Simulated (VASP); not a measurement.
# MgCdO (P4/nmm) in VASP: further runs, part 2 of 2

VASP 6.6.1. Earlier steps stand in the parts before.

### 3 Single point, PBE

This run uses another cell than the first one, of 19.49 Å³/atom, 1.443 times its volume.

File INCAR:

```
SYSTEM = MgCdO
PREC     = Accurate       ! precision mode
ENCUT    = 520            ! plane-wave cutoff, eV
EDIFF    = 1E-6           ! SCF threshold, eV
ISMEAR   = 0              ! smearing method
SIGMA    = 0.1            ! smearing width, eV
LREAL    = .FALSE.        ! projectors in reciprocal space
LASPH    = .TRUE.         ! aspherical terms in the spheres
NELM     = 60             ! most SCF steps
ALGO     = Normal         ! electronic algorithm
ISIF     = 2              ! what is computed and relaxed
LWAVE    = .FALSE.        ! write WAVECAR
LCHARG   = .FALSE.        ! write CHGCAR
GGA      = PE             ! functional
NBANDS   = 29             ! bands
```

File KPOINTS:

```
regular mesh
0
G
  6 6 4
  0 0 0
```

File POSCAR:

```
MgCdO
1.0
    4.0163026961      0.0000000000      0.0000000000
    0.0000000000      4.0163026961      0.0000000000
    0.0000000000      0.0000000000      7.2509593898
Mg Cd O
2 2 2
Direct
    0.0000000000      0.5000000000      0.9814063436
    0.5000000000      0.0000000000      0.0185936564
    0.0000000000      0.5000000000      0.4504608433
    0.5000000000      0.0000000000      0.5495391567
    0.0000000000      0.0000000000      0.0000000000
    0.5000000000      0.5000000000      0.0000000000
```

Potentials or basis: VASP PAW PBE potentials, release 64 (Mg, Cd, O).

Command:

```console
$ cat potpaw_PBE.64/Mg/POTCAR potpaw_PBE.64/Cd/POTCAR potpaw_PBE.64/O/POTCAR > POTCAR
$ mpirun -np 1 vasp_std > vasp.out
```

OUTCAR:

```text
SYSTEM = MgCdO
   PREC = Accurate
   ENCUT = 520
   EDIFF = 1E-6
   ISMEAR = 0
   LREAL = .FALSE.
   LASPH = .TRUE.
   NELM = 60
   ISIF = 2
   GGA = PE

 ion  position               nearest neighbor table
   1  0.000  0.500  0.981-   5 2.01   6 2.01   5 2.01   6 2.01   2 2.85   2 2.85   2 2.85   2 2.85
                             3 3.40
   2  0.500  0.000  0.019-   5 2.01   6 2.01   6 2.01   5 2.01   1 2.85   1 2.85   1 2.85   1 2.85
                             4 3.40
   3  0.000  0.500  0.450-   4 2.93   4 2.93   4 2.93   4 2.93   1 3.40
   4  0.500  0.000  0.550-   3 2.93   3 2.93   3 2.93   3 2.93   2 3.40
   5  0.000  0.000  0.000-   1 2.01   2 2.01   1 2.01   2 2.01
   6  0.500  0.500  0.000-   1 2.01   2 2.01   2 2.01   1 2.01

  LATTYP: Found a simple tetragonal cell.
 ALAT       =     4.0163026961
 C/A-ratio  =     1.8053817001

  Lattice vectors:

 A1 = (   4.0163026961,   0.0000000000,   0.0000000000)
 A2 = (   0.0000000000,   4.0163026961,   0.0000000000)
 A3 = (   0.0000000000,   0.0000000000,   7.2509593898)

Analysis of symmetry for initial positions (statically):
[... 179 lines left out ...]
  ---------------------------------------------------
  free energy    TOTEN  =       -23.01586541 eV

  energy without entropy =      -23.01025249  energy(sigma->0) =      -23.01305895

 E-fermi :   1.5249     XC(G=0):  -9.0470

 val. band max:        1.5092174234   @ k =   0.3333   0.3333   0.0000
 cond. band min:       1.6176684098   @ k =   0.3333   0.3333   0.2500
 fundamental gap:      0.1084509864
 Fermi energy:         1.5249180919

 k-point     1 :       0.0000    0.0000    0.0000
  band No.  band energies     occupation
      1     -16.3309      2.00000
      2     -15.2407      2.00000
      3      -7.9150      2.00000
      4      -7.7915      2.00000
      5      -7.5208      2.00000
      6      -7.2226      2.00000
[... 757 lines left out ...]
     28       9.4443      0.00000
     29       9.9417      0.00000

 [... further k-points ...]
[... 5 lines left out ...]
  --------------------------------------------------------------------------------------
  -------------------------------------------------------------------------------------
  Total       -0.0308838     -0.0308838      0.1865039      0.0000000      0.0000000      0.0000000
  in kB       -0.4230511     -0.4230511      2.5547609      0.0000000      0.0000000      0.0000000
  external PRESSURE =       0.5695529 kB  Pullay stress =       0.0000000 kB

 VOLUME and BASIS-vectors are now :
 -----------------------------------------------------------------------------
  energy-cutoff  :      520.00
  volume of cell :      116.96
      direct lattice vectors                 reciprocal lattice vectors
     4.016302696  0.000000000  0.000000000     0.248985217  0.000000000  0.000000000
     0.000000000  4.016302696  0.000000000     0.000000000  0.248985217  0.000000000
     0.000000000  0.000000000  7.250959390     0.000000000  0.000000000  0.137912785

 POSITION                                       TOTAL-FORCE (eV/Angst)
 -----------------------------------------------------------------------------------
      0.00000      2.00815      7.11614         0.000000      0.000000      0.017383
      2.00815      0.00000      0.13482         0.000000     -0.000000     -0.017383
      0.00000      2.00815      3.26627        -0.000000     -0.000000      0.004095
      2.00815      0.00000      3.98469         0.000000      0.000000     -0.004095
      0.00000      0.00000      0.00000         0.000000     -0.000000      0.000000
      2.00815      2.00815      0.00000         0.000000      0.000000      0.000000
 -----------------------------------------------------------------------------------
    total drift:                                0.000000      0.000000      0.000000

  FREE ENERGIE OF THE ION-ELECTRON SYSTEM (eV)
  ---------------------------------------------------
  free  energy   TOTEN  =       -23.0158654086 eV

  energy  without entropy=      -23.0102524853  energy(sigma->0) =      -23.01305895
```

Run time: 94 s. Hardware: 1 thread of Intel Xeon Platinum 8375C at 2.90GHz (Ice Lake), shared host; peak memory 0.26 GiB.

Results:

```
Free energy            : -23.0159 eV
Pressure               : 0.1 GPa
Largest force          : 0.017 eV/Å
Band gap on the k mesh : zero (band 20 reaches 2.03 eV, above the bottom of band 21 at 0.80 eV)
```

Forces on the atoms (eV/Å):
```
Mg   0.000  0.000  0.017
Mg   0.000  0.000 -0.017
Cd   0.000  0.000  0.004
Cd   0.000  0.000 -0.004
O    0.000  0.000  0.000
O    0.000  0.000  0.000
```

Levels at points of the mesh, in eV from the Fermi level:
| k point | band 16 | band 17 | band 18 | band 19 | band 20 | band 21 | band 22 | band 23 | band 24 | band 25 |
| --- | --- | --- | --- | --- | --- | --- | --- | --- | --- | --- |
| (0.00, 0.00, 0.00) | -4.00 | -1.84 | -1.84 | -1.67 | 0.37 | 2.29 | 3.15 | 3.15 | 4.25 | 6.55 |
| (0.50, 0.00, 0.00) | -3.28 | -3.26 | -3.26 | -2.75 | -2.75 | 2.01 | 2.01 | 5.16 | 5.16 | 6.38 |
| (0.50, 0.50, 0.00) | -2.48 | -1.81 | -1.81 | -0.88 | -0.88 | -0.72 | -0.72 | 2.43 | 2.43 | 6.26 |
| (0.00, 0.00, 0.50) | -3.12 | -1.84 | -1.84 | -1.67 | -1.35 | 3.05 | 3.05 | 4.39 | 4.80 | 5.58 |
| (0.50, 0.00, 0.50) | -3.77 | -3.25 | -3.25 | -2.18 | -2.18 | 1.49 | 1.49 | 5.81 | 5.81 | 6.30 |
| (0.50, 0.50, 0.50) | -2.63 | -1.81 | -1.81 | -1.02 | -1.02 | -0.41 | -0.41 | 3.10 | 3.10 | 5.12 |

### 4 Single point, PBE

File INCAR:

```
SYSTEM = MgCdO
PREC = Accurate
ENCUT = 600
EDIFF = 1E-6
ISMEAR = 0
SIGMA = 0.1
LREAL = .False.
LASPH = .True.
NELM = 120
ALGO = Normal
ISIF = 2
LWAVE = .False.
LCHARG = .True.
GGA = PE
LELF = .True.
LVHAR = .True.
NBANDS = 45
GGA_COMPAT = .False.
```

File KPOINTS:

```
Automatic mesh
0
Gamma
  6 6 4
  0 0 0
```

File POSCAR:

```
MgCdO
1.0
    3.6122716100      0.0000000000      0.0000000000
    0.0000000000      3.6122716100      0.0000000000
    0.0000000000      0.0000000000      6.2113693400
Mg Cd O
2 2 2
Direct
    0.0000000000      0.5000000000      0.6277660100
    0.5000000000      0.0000000000      0.3722339900
    0.0000000000      0.5000000000      0.1668660000
    0.5000000000      0.0000000000      0.8331340000
    0.0000000000      0.0000000000      0.0000000000
    0.5000000000      0.5000000000      0.0000000000
```

Potentials or basis: VASP PAW PBE potentials, release 64 (Mg_sv, Cd_sv_GW, O).

Command:

```console
$ cat potpaw_PBE.64/Mg_sv/POTCAR potpaw_PBE.64/Cd_sv_GW/POTCAR potpaw_PBE.64/O/POTCAR > POTCAR
$ mpirun -np 1 vasp_std > vasp.out
```

Run time: 2.7 min. Hardware: 1 thread of Intel Xeon Platinum 8375C at 2.90GHz (Ice Lake), shared host; peak memory 0.28 GiB.

The run converged. Its results:

| Item | Value |
| --- | --- |
| Free energy | -15.5183 eV |
| Pressure | 32.4 GPa |
| Largest force | 3.256 eV/Å |
| Band gap on the k mesh | zero (band 36 reaches 6.60 eV, above the bottom of band 37 at 5.77 eV) |

Forces on the atoms (eV/Å):
```
Mg   0.000  0.000  0.485
Mg   0.000  0.000 -0.485
Cd   0.000  0.000  3.256
Cd   0.000  0.000 -3.256
O    0.000  0.000  0.000
O    0.000  0.000  0.000
```

Stress tensor (GPa, compression positive):
```
39.50  0.00  0.00
 0.00 39.50  0.00
 0.00  0.00 18.14
```

Levels at points of the mesh, in eV from the Fermi level:
| k point | band 33 | band 34 | band 35 | band 36 | band 37 | band 38 | band 39 | band 40 |
| --- | --- | --- | --- | --- | --- | --- | --- | --- |
| (0.00, 0.00, 0.00) | -1.38 | -1.38 | -1.07 | 0.19 | 2.07 | 4.46 | 4.46 | 4.47 |
| (0.50, 0.00, 0.00) | -2.86 | -2.86 | -2.44 | -2.44 | 1.91 | 1.91 | 5.41 | 5.41 |
| (0.50, 0.50, 0.00) | -0.95 | -0.95 | -0.73 | -0.73 | -0.53 | -0.53 | 2.79 | 2.79 |
| (0.00, 0.00, 0.50) | -2.90 | -1.41 | -1.41 | -1.07 | 3.73 | 3.73 | 4.68 | 4.94 |
| (0.50, 0.00, 0.50) | -2.45 | -2.45 | -1.95 | -1.95 | 1.01 | 1.01 | 5.96 | 5.96 |
| (0.50, 0.50, 0.50) | -1.26 | -1.26 | -0.53 | -0.53 | 0.13 | 0.13 | 2.83 | 2.83 |

Caveat: the cutoff is under 1.25 times the usual one of these potentials, so pressure, stress and relaxed cells hold a basis-set (Pulay) error; forces of over 1 eV/Å act on the atoms, so gaps and moduli don't describe the material at rest.

### 5 The runs side by side

| potentials or basis | cell | cutoff (eV) | second run | gap on the mesh (eV) | pressure (GPa) | largest force (eV/Å) |
| --- | --- | --- | --- | --- | --- | --- |
| VASP PAW PBE potentials, release 64 (Mg, Cd, O) | a = 3.612, b = 3.612, c = 6.211 Å, 6 atoms | 520 | - | none | 35.1 | 3.60 |
| VASP PAW PBE potentials, release 64 (Mg, Cd, O) | a = 4.016, b = 4.016, c = 7.251 Å, 6 atoms | 520 | - | none | 0.1 | 0.02 |
| VASP PAW PBE potentials, release 64 (Mg_sv, Cd_sv_GW, O) | a = 3.612, b = 3.612, c = 6.211 Å, 6 atoms | 600 | valence_matched | none | 32.4 | 3.26 |

Alike in all rows: task single point; level PBE; no spin polarisation; k mesh 6 × 6 × 4; smearing gaussian 0.1 eV.

Caveats: forces of over 1 eV/Å act on the atoms, so gaps and moduli don't describe the material at rest (some runs); the cutoff is under 1.25 times the usual one of these potentials, so pressure, stress and relaxed cells hold a basis-set (Pulay) error (some runs).

Absolute energies hang on the potentials; compare differences alone.

The «fundamental gap» in VASP's log is the distance between the sampled levels on either side of the Fermi energy, which even a metal has on a finite mesh.

Refining the calculation:

There is a fault in the input of one of the VASP runs behind these results (MgCdO, PBE, 6×6×4 mesh, Mg_sv Cd_sv_GW). ENCUT = 600 eV leaves little margin over the default cutoff (ENMAX) of the Mg_sv potential. An incomplete basis shows most in the stress, where it acts as a false pressure (Pulay stress), and so also in a relaxed cell. The usual choice for stresses is about 1.3 times the largest ENMAX.

The run was repeated with this line in the INCAR, all else as before:

```
ENCUT = 650
```

|  | first run | second run |
| --- | --- | --- |
| pressure (GPa) | 32.38 | 32.54 |
| largest force on an atom (eV/Å) | 3.256 | 3.253 |

Here the values hardly move, which could only be known by checking.

Both runs used VASP 6.6.1, the later one in a build with local bug fixes that don't change this comparison. The second took 190 s on one core of an Intel Xeon Platinum 8375C, on a shared host.
